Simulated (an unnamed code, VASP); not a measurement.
## GaAs in two plane-wave programs

Wanted: the spread between two codes on one cell, functional and k mesh. The cell is taken from a series of runs on this material, whose earlier steps may have relaxed, scaled, displaced or heated it; both programs get it as it stands.

Calculated with the unnamed code; plane waves, with VASP 6.6.1 beside it; zone-centre phonons at PBEsol.

**1. Set-up**

The structure is cubic, space group F-43m (No. 216). The conventional cell has a = 5.660 Å, b = 5.660 Å, c = 5.660 Å, α = 90.00°, β = 90.00°, γ = 90.00°. Nearest to As lie 4 Ga at 2.45 Å. Nearest to Ga lie 4 As at 2.45 Å. Farther neighbours are not listed.

**2. VASP: zone-centre phonons, PBEsol**

Second derivatives magnify differences that forces hide, and they need a tight electronic threshold.

Lines of VASP's logs that name or quote its potential files are left out.

File INCAR:

```
SYSTEM = GaAs
PREC = Accurate
ENCUT = 650
EDIFF = 1E-08
NELM = 100
ISMEAR = 0
SIGMA = 0.01
LREAL = .FALSE.
ALGO = Normal
GGA = PS
NBANDS = 15
LORBIT = 11
LWAVE = .FALSE.
LCHARG = .FALSE.
KPAR = 2
ISIF = 2
IBRION = 8
LEPSILON = .TRUE.
```

File POSCAR:

```
GaAs
1.0
    0.0000000000      2.8300768883      2.8300768883
    2.8300768883      0.0000000000      2.8300768883
    2.8300768883      2.8300768883      0.0000000000
As Ga
1 1
Direct
    0.7500000000      0.7500000000      0.7500000000
    0.0000000000      0.0000000000      0.0000000000
```

File KPOINTS:

```
Automatic mesh
0
Gamma
6 6 6
0 0 0
```

The projector-augmented-wave data sets are As_GW and Ga_d_GW (PBE family, release 64).

Launch:

```bash
mpirun -np 2 vasp_std
```

Numbers of over 12 decimals in the logs are rounded to 6 here.

The program printed:

```text
[banner, memory and clock lines left out]
running    2 mpi-ranks, on    1 nodes
 distrk:  each k-point on    1 cores,    2 groups
 distr:  one band on    1 cores,    1 groups

 POSCAR found type information on POSCAR AsGa
 POSCAR found :  2 types and       2 ions
|                                                                             |
|               ----> ADVICE to this user running VASP <----                  |
|                                                                             |
|     You enforced a specific xc type in the INCAR file but a different       |
|     [... a line on the potential file left out ...]
|     I HOPE YOU KNOW WHAT YOU ARE DOING!                                     |
|                                                                             |

 LDA part: xc-table for (Slater+PW92), standard interpolation
 POSCAR, INCAR and KPOINTS ok, starting setup
 FFT: planning ... GRIDC
 FFT: planning ... GRID_SOFT
 FFT: planning ... GRID
 WAVECAR not read
 entering main loop
       N       E                     dE             d eps       ncg     rms          rms(c)
DAV:   1     0.131350793729E+03    0.13135E+03   -0.11187E+04   512   0.177E+03
DAV:   2    -0.140035539539E+00   -0.13149E+03   -0.12735E+03   543   0.367E+02
DAV:   3    -0.886316403141E+01   -0.87231E+01   -0.86643E+01   634   0.947E+01
DAV:   4    -0.927454979278E+01   -0.41139E+00   -0.41127E+00   670   0.244E+01
DAV:   5    -0.927801840107E+01   -0.34686E-02   -0.34686E-02   649   0.160E+00    0.340E+00
DAV:   6    -0.910336547276E+01    0.17465E+00   -0.29981E-01   755   0.154E+01    0.184E+00
DAV:   7    -0.906844837184E+01    0.34917E-01   -0.62604E-02   753   0.244E+00    0.686E-01
DAV:   8    -0.906644273952E+01    0.20056E-02   -0.51146E-03   605   0.533E-01    0.122E-01
DAV:   9    -0.906651664023E+01   -0.73901E-04   -0.67345E-04   628   0.283E-01    0.300E-02
DAV:  10    -0.906658000911E+01   -0.63369E-04   -0.95755E-05   564   0.556E-02    0.565E-03
DAV:  11    -0.906658447616E+01   -0.44671E-05   -0.71661E-06   754   0.208E-02    0.300E-03
DAV:  12    -0.906658461829E+01   -0.14212E-06   -0.88401E-07   558   0.873E-03    0.365E-04
DAV:  13    -0.906658463674E+01   -0.18450E-07   -0.27579E-08   652   0.386E-03    0.181E-04
DAV:  14    -0.906658464957E+01   -0.12837E-07   -0.47502E-09   387   0.819E-04    0.670E-05
DAV:  15    -0.906658465460E+01   -0.50272E-08   -0.10299E-09   415   0.589E-04
   1 F= -.90665847E+01 E0= -.90665847E+01  d E =-.185841E-33
 Linear response reoptimize wavefunctions to high precision
DAV:   1    -0.906658465642E+01   -0.18254E-08   -0.33670E-10   373   0.217E-04
DAV:   2    -0.906658465649E+01   -0.65484E-10   -0.11309E-10   387   0.148E-04
 Linear response G [H, r] |phi>, progress :
  Direction:   1
       N       E                     dE             d eps       ncg     rms
RMM:   1    -0.396962865092E+02   -0.39696E+02    0.33002E+02   630   0.153E+02
RMM:   2    -0.613582870524E+02   -0.21662E+02   -0.28559E+00   844   0.503E+01
RMM:   3    -0.637428124160E+02   -0.23845E+01   -0.47546E+00   939   0.244E+01
RMM:   4    -0.641319085142E+02   -0.38910E+00   -0.24421E+00   971   0.114E+01
RMM:   5    -0.640989525598E+02    0.32956E-01   -0.26352E-01   980   0.425E+00
RMM:   6    -0.641189327759E+02   -0.19980E-01   -0.71948E-02   944   0.225E+00
RMM:   7    -0.641228150483E+02   -0.38823E-02   -0.20584E-02  1004   0.933E-01
RMM:   8    -0.641235150753E+02   -0.70003E-03   -0.41583E-03   974   0.357E-01
RMM:   9    -0.641234765796E+02    0.38496E-04   -0.54820E-04  1003   0.161E-01
RMM:  10    -0.641235273410E+02   -0.50761E-04   -0.30235E-04   998   0.629E-02
RMM:  11    -0.641235140848E+02    0.13256E-04   -0.27324E-05   957   0.296E-02
RMM:  12    -0.641235094322E+02    0.46526E-05    0.47038E-05   907   0.144E-02
RMM:  13    -0.641235152497E+02   -0.58175E-05   -0.38694E-06   842   0.645E-03
RMM:  14    -0.641235157340E+02   -0.48429E-06   -0.74945E-06   817   0.398E-03
RMM:  15    -0.641235157190E+02    0.15006E-07   -0.71123E-06   791   0.275E-03
RMM:  16    -0.641235152317E+02    0.48729E-06   -0.22908E-06   737   0.239E-03
RMM:  17    -0.641235152599E+02   -0.28237E-07   -0.23247E-06   714   0.195E-03
RMM:  18    -0.641235152615E+02   -0.15994E-08   -0.10934E-06   689   0.200E-03
RMM:  19    -0.641235152925E+02   -0.30992E-07    0.25799E-06   664   0.190E-03
RMM:  20    -0.641235153158E+02   -0.23298E-07    0.69642E-05   653   0.192E-03
 Linear response G [H, r] |phi>, progress :
  Direction:   2
       N       E                     dE             d eps       ncg     rms
RMM:   1    -0.410842470052E+02   -0.41084E+02    0.27780E+02   631   0.150E+02
RMM:   2    -0.626061112069E+02   -0.21522E+02   -0.43752E+00   843   0.486E+01
RMM:   3    -0.646321938293E+02   -0.20261E+01   -0.32336E+00   938   0.234E+01
[...]
RMM:  13    -0.108112000885E+02    0.57324E-08    0.59437E-08   619   0.368E-04
 change of polarisation eV/A/(eV/A) component  2 :     3.025    21.622    -1.202
 dielectric tensor                  component  2 :    12.075    87.307    -4.799
 Linear response to external field (no local field effect), progress :
  Direction:   3
       N       E                     dE             d eps       ncg     rms          rms(c)
RMM:   1    -0.147304937288E+01   -0.14730E+01   -0.71005E+00   691   0.579E+00
[...]
RMM:   1    -0.209403136530E+01   -0.20940E+01   -0.95298E+00  1916   0.659E+00
RMM:   2    -0.100759278873E+02   -0.79819E+01    0.27290E+00  2469   0.208E+00    0.284E+00
RMM:   3    -0.103344880946E+02   -0.25856E+00   -0.95911E-02  2739   0.220E+00    0.165E+00
RMM:   4    -0.105287392491E+02   -0.19425E+00   -0.85645E-02  2623   0.238E+00    0.126E-01
RMM:   5    -0.105384082591E+02   -0.96690E-02   -0.96083E-03  2473   0.101E+00    0.457E-02
RMM:   6    -0.105507039260E+02   -0.12296E-01   -0.62465E-04  2664   0.449E-01    0.214E-02
RMM:   7    -0.105512650851E+02   -0.56116E-03   -0.21122E-04  2703   0.201E-01    0.478E-03
RMM:   8    -0.105516525799E+02   -0.38749E-03   -0.13602E-04  2786   0.100E-01    0.369E-03
RMM:   9    -0.105515469019E+02    0.10568E-03    0.18769E-05  2766   0.398E-02    0.121E-03
RMM:  10    -0.105515662725E+02   -0.19371E-04   -0.21143E-05  2740   0.154E-02    0.424E-04
RMM:  11    -0.105515818236E+02   -0.15551E-04    0.22253E-06  2775   0.688E-03    0.162E-04
RMM:  12    -0.105515771255E+02    0.46982E-05    0.63159E-06  2797   0.362E-03    0.101E-04
RMM:  13    -0.105515770551E+02    0.70335E-07   -0.24064E-07  2829   0.149E-03    0.177E-05
RMM:  14    -0.105515765506E+02    0.50449E-06    0.56123E-07  2751   0.652E-04    0.198E-05
RMM:  15    -0.105515759825E+02    0.56814E-06    0.10602E-06  2148   0.277E-04    0.818E-06
 change of polarisation eV/A/(eV/A) component  2 :     1.838    20.486     0.431
 dielectric tensor                  component  2 :     7.338    82.772     1.718
 Linear response to external field, progress :
  Direction:   3
       N       E                     dE             d eps       ncg     rms          rms(c)
RMM:   1    -0.209405343827E+01   -0.20941E+01   -0.95300E+00  1912   0.659E+00
RMM:   2    -0.100745016101E+02   -0.79804E+01    0.27434E+00  2469   0.208E+00    0.284E+00
RMM:   3    -0.103214338900E+02   -0.24693E+00    0.33778E-02  2738   0.220E+00    0.165E+00
RMM:   4    -0.105288637607E+02   -0.20743E+00   -0.86290E-02  2623   0.238E+00    0.126E-01
RMM:   5    -0.105384234905E+02   -0.95597E-02   -0.96392E-03  2479   0.101E+00    0.457E-02
RMM:   6    -0.105506515005E+02   -0.12228E-01   -0.62646E-04  2666   0.449E-01    0.215E-02
RMM:   7    -0.105512589467E+02   -0.60745E-03   -0.20597E-04  2698   0.201E-01    0.473E-03
RMM:   8    -0.105516556424E+02   -0.39670E-03   -0.16664E-04  2787   0.100E-01    0.369E-03
RMM:   9    -0.105515496844E+02    0.10596E-03    0.11649E-05  2768   0.408E-02    0.120E-03
RMM:  10    -0.105515670100E+02   -0.17326E-04   -0.19888E-05  2741   0.155E-02    0.425E-04
RMM:  11    -0.105515834368E+02   -0.16427E-04    0.44788E-06  2765   0.678E-03    0.163E-04
RMM:  12    -0.105515791991E+02    0.42376E-05    0.62518E-06  2801   0.362E-03    0.103E-04
RMM:  13    -0.105515785825E+02    0.61668E-06    0.97168E-07  2826   0.149E-03    0.175E-05
RMM:  14    -0.105515783895E+02    0.19298E-06    0.10534E-06  2739   0.654E-04    0.206E-05
RMM:  15    -0.105515779526E+02    0.43690E-06    0.10870E-06  2202   0.273E-04    0.925E-06
 change of polarisation eV/A/(eV/A) component  3 :     1.499     0.786    20.486
 dielectric tensor                  component  3 :     5.982     3.136    82.772
 Linear response DOF=           2
 Linear response progress:
  Degree of freedom:   1/  2
       N       E                     dE             d eps       ncg     rms          rms(c)
RMM:   1    -0.450639170134E-01   -0.45064E-01    0.34102E-02  3071   0.160E+00
RMM:   2    -0.415023142633E-01    0.35616E-02   -0.96071E-04  2535   0.737E-01    0.895E-02
RMM:   3    -0.422386463467E-01   -0.73633E-03   -0.19900E-03  2690   0.273E-01    0.473E-02
RMM:   4    -0.424589888796E-01   -0.22034E-03   -0.30654E-04  2791   0.129E-01    0.798E-03
RMM:   5    -0.424768033393E-01   -0.17814E-04   -0.38920E-05  2799   0.468E-02    0.275E-03
RMM:   6    -0.424575723976E-01    0.19231E-04   -0.56150E-06  2740   0.172E-02    0.896E-04
RMM:   7    -0.424522294682E-01    0.53429E-05   -0.60128E-07  2850   0.749E-03    0.289E-04
RMM:   8    -0.424535589967E-01   -0.13295E-05   -0.22612E-07  2699   0.255E-03    0.428E-05
RMM:   9    -0.424534639834E-01    0.95013E-07   -0.27959E-10  2827   0.945E-04    0.263E-05
RMM:  10    -0.424533298850E-01    0.13410E-06   -0.15608E-08  2799   0.422E-04    0.112E-05
RMM:  11    -0.424532782322E-01    0.51653E-07    0.26922E-08  2836   0.183E-04    0.202E-06
RMM:  12    -0.424532838133E-01   -0.55811E-08    0.27168E-08  2990   0.848E-05    0.104E-06
 first order change of Fermi-energy  -0.85660E-01
 force on displaced ion       1 direction 1 :  -9.225   0.000   0.000
 Born effective charge ion    1 direction 1 :  -3.252   0.000   0.000
 Linear response progress:
  Degree of freedom:   2/  2
       N       E                     dE             d eps       ncg     rms          rms(c)
RMM:   1    -0.499536727504E+00   -0.49954E+00   -0.20216E+00  1696   0.133E+01
RMM:   2    -0.497575544530E+00    0.19612E-02   -0.39121E-02  2333   0.309E+00    0.506E-02
RMM:   3    -0.499724233559E+00   -0.21487E-02   -0.14090E-02  2373   0.101E+00    0.339E-02
RMM:   4    -0.500375522062E+00   -0.65129E-03   -0.43779E-03  2462   0.467E-01    0.232E-02
RMM:   5    -0.500057629334E+00    0.31789E-03   -0.30309E-04  2461   0.206E-01    0.430E-03
RMM:   6    -0.500044344880E+00    0.13284E-04    0.11389E-05  2560   0.865E-02    0.178E-03
RMM:   7    -0.500057333009E+00   -0.12988E-04    0.48971E-06  2574   0.286E-02    0.814E-04
RMM:   8    -0.500065293628E+00   -0.79606E-05   -0.33764E-05  2635   0.148E-02    0.162E-04
RMM:   9    -0.500062616388E+00    0.26772E-05    0.28693E-06  2708   0.481E-03    0.130E-04
RMM:  10    -0.500063430959E+00   -0.81457E-06    0.25897E-06  2632   0.236E-03    0.451E-05
RMM:  11    -0.500063434856E+00   -0.38978E-08    0.50719E-07  2723   0.903E-04    0.142E-05
RMM:  12    -0.500063583787E+00   -0.14893E-06   -0.10305E-06  2811   0.394E-04    0.883E-06
RMM:  13    -0.500063479551E+00    0.10424E-06    0.21884E-07  2628   0.225E-04    0.246E-06
RMM:  14    -0.500063423714E+00    0.55837E-07    0.46723E-07  2714   0.145E-04    0.173E-06
RMM:  15    -0.500063467482E+00   -0.43768E-07   -0.73794E-08  3001   0.860E-05    0.111E-06
RMM:  16    -0.500063458576E+00    0.89053E-08    0.18284E-08  3001   0.586E-05    0.537E-07
 first order change of Fermi-energy   0.89400E-01
 force on displaced ion       2 direction 1 :  -9.225   0.000   0.000
 Born effective charge ion    2 direction 1 :   2.200   0.000   0.000
 Born effective charges drift removed
 Linear response finished
```

OUTCAR, selected parts (step 2):

```text
ion  position               nearest neighbor table
   1  0.750  0.750  0.750-   2 2.45   2 2.45   2 2.45   2 2.45
   2  0.000  0.000  0.000-   1 2.45   1 2.45   1 2.45   1 2.45

  LATTYP: Found a face centered cubic cell.
 ALAT       =     5.6601537766

 Subroutine GETGRP returns: Found 24 space group operations
 (whereof 24 operations were pure point group operations)

The static configuration has the point symmetry T_d .

 Found     16 irreducible k-points:

   k-points           NKPTS =     16   k-points in BZ     NKDIM =     16   number of bands    NBANDS=     15

   dimension x,y,z NGX =    36 NGY =   36 NGZ =   36
   dimension x,y,z NGXF=    72 NGYF=   72 NGZF=   72

   ENCUT  =  650.0 eV  47.77 Ry    6.91 a.u.   8.32  8.32  8.32*2*pi/ulx,y,z

   NELECT =      18.0000    total number of electrons

 k-points in reciprocal lattice and weights: Automatic mesh
   0.00000000  0.00000000  0.00000000       0.005
   0.16666667  0.00000000  0.00000000       0.037
   0.33333333  0.00000000  0.00000000       0.037
   0.50000000  0.00000000  0.00000000       0.019
   0.16666667  0.16666667  0.00000000       0.028
   0.33333333  0.16666667  0.00000000       0.111
   0.50000000  0.16666667  0.00000000       0.111
  -0.33333333  0.16666667  0.00000000       0.111
  -0.16666667  0.16666667  0.00000000       0.056
[...]
-0.33333333  0.33333333  0.16666667       0.111
  -0.33333333  0.50000000  0.16666667       0.056

 average (electrostatic) potential at core
       1 -50.3209       2 -66.3753

  Total       -0.0290235     -0.0290235     -0.0290235      0.0000000     -0.0000000     -0.0000000
  in kB       -1.0257352     -1.0257352     -1.0257352      0.0000000     -0.0000000     -0.0000000
  external PRESSURE =      -1.0257352 kB  Pullay stress =       0.0000000 kB

  energy-cutoff  :      650.00
  volume of cell :       45.33
      direct lattice vectors                 reciprocal lattice vectors
     0.000000000  2.830076888  2.830076888    -0.176673645  0.176673645  0.176673645
     2.830076888  0.000000000  2.830076888     0.176673645 -0.176673645  0.176673645
     2.830076888  2.830076888  0.000000000     0.176673645  0.176673645 -0.176673645

 POSITION                                       TOTAL-FORCE (eV/Angst)
 -----------------------------------------------------------------------------------
      4.24512      4.24512      4.24512         0.000000      0.000000      0.000000
      0.00000      0.00000      0.00000        -0.000000     -0.000000     -0.000000
 -----------------------------------------------------------------------------------
    total drift:                                0.000001      0.000001      0.000001

 MACROSCOPIC STATIC DIELECTRIC TENSOR (including local field effects in DFT)
 ------------------------------------------------------
          82.771719    -0.000000     0.000000
           0.000000    82.771719    -0.000000
           0.000000     0.000000    82.771719
 ------------------------------------------------------

 PIEZOELECTRIC TENSOR (including local field effects)  for field in x, y, z        (C/m^2)
          XX          YY          ZZ          XY          YZ          ZX
  --------------------------------------------------------------------------------
  x     0.00000     0.00000     0.00000     0.00000     1.49941     0.00000
  y    -0.00000     0.00000    -0.00000     0.00000     0.00000     1.49941
  z     0.00000    -0.00000     0.00000     1.49941     0.00000     0.00000

 BORN EFFECTIVE CHARGES (including local field effects) (in |e|, cummulative output)
 ---------------------------------------------------------------------------------
 ion    1
    1    -2.73314     0.00000     0.00000
    2     0.00000    -2.73314     0.00000
    3     0.00000    -0.00000    -2.73314
 ion    2
    1     2.73314    -0.00000    -0.00000
    2     0.00000     2.73314     0.00000
    3     0.00000     0.00000     2.73314

 Eigenvectors and eigenvalues of the dynamical matrix
 ----------------------------------------------------

   1 f  =    7.901079 THz    49.643944 2PiTHz  263.551632 cm-1    32.676223 meV
             X         Y         Z           dx          dy          dz
      4.245115  4.245115  4.245115     0.430359   -0.544818   -0.000000
      0.000000  0.000000  0.000000    -0.446109    0.564757    0.000000

   2 f  =    7.901079 THz    49.643944 2PiTHz  263.551632 cm-1    32.676223 meV
             X         Y         Z           dx          dy          dz
      4.245115  4.245115  4.245115     0.544818    0.430359    0.000000
      0.000000  0.000000  0.000000    -0.564757   -0.446109    0.000000

   3 f  =    7.901079 THz    49.643944 2PiTHz  263.551632 cm-1    32.676223 meV
             X         Y         Z           dx          dy          dz
      4.245115  4.245115  4.245115     0.000000    0.000000   -0.694288
      0.000000  0.000000  0.000000     0.000000    0.000000    0.719697

   4 f/i=    0.000059 THz     0.000368 2PiTHz    0.001956 cm-1     0.000242 meV
             X         Y         Z           dx          dy          dz
      4.245115  4.245115  4.245115    -0.131166   -0.707644   -0.000000
      0.000000  0.000000  0.000000    -0.126535   -0.682660    0.000000

   5 f/i=    0.000059 THz     0.000368 2PiTHz    0.001956 cm-1     0.000242 meV
             X         Y         Z           dx          dy          dz
      4.245115  4.245115  4.245115    -0.000000   -0.000000    0.719697
      0.000000  0.000000  0.000000     0.000000    0.000000    0.694288

   6 f/i=    0.000059 THz     0.000368 2PiTHz    0.001956 cm-1     0.000242 meV
             X         Y         Z           dx          dy          dz
      4.245115  4.245115  4.245115     0.707644   -0.131166    0.000000
      0.000000  0.000000  0.000000     0.682660   -0.126535    0.000000

 MACROSCOPIC STATIC DIELECTRIC TENSOR IONIC CONTRIBUTION
 ------------------------------------------------------
           3.232308    -0.000000    -0.000000
          -0.000000     3.232308     0.000000
          -0.000000     0.000000     3.232308
 ------------------------------------------------------

 ELASTIC MODULI CONTR FROM IONIC RELAXATION (kBar)
 Direction    XX          YY          ZZ          XY          YZ          ZX
 --------------------------------------------------------------------------------
 XX          -0.0000      0.0000      0.0000     -0.0000      0.0000      0.0000
 YY           0.0000     -0.0000      0.0000     -0.0000     -0.0000     -0.0000
 ZZ           0.0000      0.0000     -0.0000      0.0000     -0.0000      0.0000
 XY          -0.0000     -0.0000      0.0000   -180.9708     -0.0000      0.0000
 YZ           0.0000     -0.0000     -0.0000     -0.0000   -180.9708      0.0000
 ZX           0.0000     -0.0000      0.0000      0.0000      0.0000   -180.9708
 --------------------------------------------------------------------------------

 PIEZOELECTRIC TENSOR IONIC CONTR  for field in x, y, z        (C/m^2)
          XX          YY          ZZ          XY          YZ          ZX
  --------------------------------------------------------------------------------
  x     0.00000    -0.00000    -0.00000     0.00000    -0.71967     0.00000
  y     0.00000    -0.00000     0.00000     0.00000     0.00000    -0.71967
  z    -0.00000    -0.00000     0.00000    -0.71967    -0.00000    -0.00000
```

Energies printed during the response cycles are not total energies of the cell. With a direct gap this small, the dielectric response converges slowly with the mesh, so tensor and charges are uncertain; a mesh that holds the point of the least gap tends to give too large a tensor.

**Rerun: too coarse a k mesh for the dielectric tensor**

The dielectric tensor of VASP's phonon run in step 2 comes from a 6×6×6 mesh. It converges far more slowly with the k mesh than the energy does, because the transitions with the least energy weigh most and often lie in a small part of the zone. VASP doesn't warn of that, so only denser meshes can show it.

The rerun has a denser mesh (without the modes, to save time). Changes to INCAR:

```diff
-KPAR = 2
-IBRION = 8
```

KPOINTS:

```
Automatic mesh
0
Gamma
48 48 48
0 0 0
```

VASP rounds the bands to 16 for these ranks. The runs side by side:

| run | k mesh | ε∞ xx | Born charge xx of the first As (e) | Born charge xx of the first Ga (e) |
| --- | --- | --- | --- | --- |
| first run | 6×6×6 | 82.772 | -2.733 | 2.733 |
| the same again | 6×6×6 | 82.772 | -2.733 | 2.733 |
| test | 9×9×9 | 33.571 | -2.263 | 2.263 |
| test | 12×12×12 | 21.883 | -2.162 | 2.162 |
| test | 18×18×18 | 16.155 | -2.122 | 2.122 |
| test | 24×24×24 | 14.898 | -2.115 | 2.115 |
| test | 36×36×36 | 14.351 | -2.113 | 2.113 |
| rerun | 48×48×48 | 14.255 | -2.112 | 2.112 |

The last step of the series changes these results by at most 0.096 in ε∞ and 0.001 e, which is about how well the rerun is converged in this setting. The first run was on 2 MPI ranks of Intel Xeon 6975P-C (Granite Rapids), shared host. The new runs used another build of VASP 6.6.1, and the rerun was on 4 MPI ranks of AMD EPYC (Zen 4) in a virtual machine, shared host.

ε∞ xx goes from 82.772 to 14.255 (-82.8 %), the Born charge xx of the first As goes from -2.733 to -2.112 e (-22.7 %) and the Born charge xx of the first Ga goes from 2.733 to 2.112 e (-22.7 %). The new values replace the first ones. Whatever else rests on the first run is still printed as it gave it, and may be off too.

[end of part 1 of 2]

[Lines on the potential files, build, host, timing and source positions are cut from VASP's logs without a mark.]

[Logs are printed without paths, hosts, clocks, repeated set-up lines and the standing remarks that a program may print on its own settings, such as how far it seeks lower states.]

[Hosts, paths, dates, database ids (printed as entryN), source tags and the programs' standing remarks are cut or masked in the printed files.]
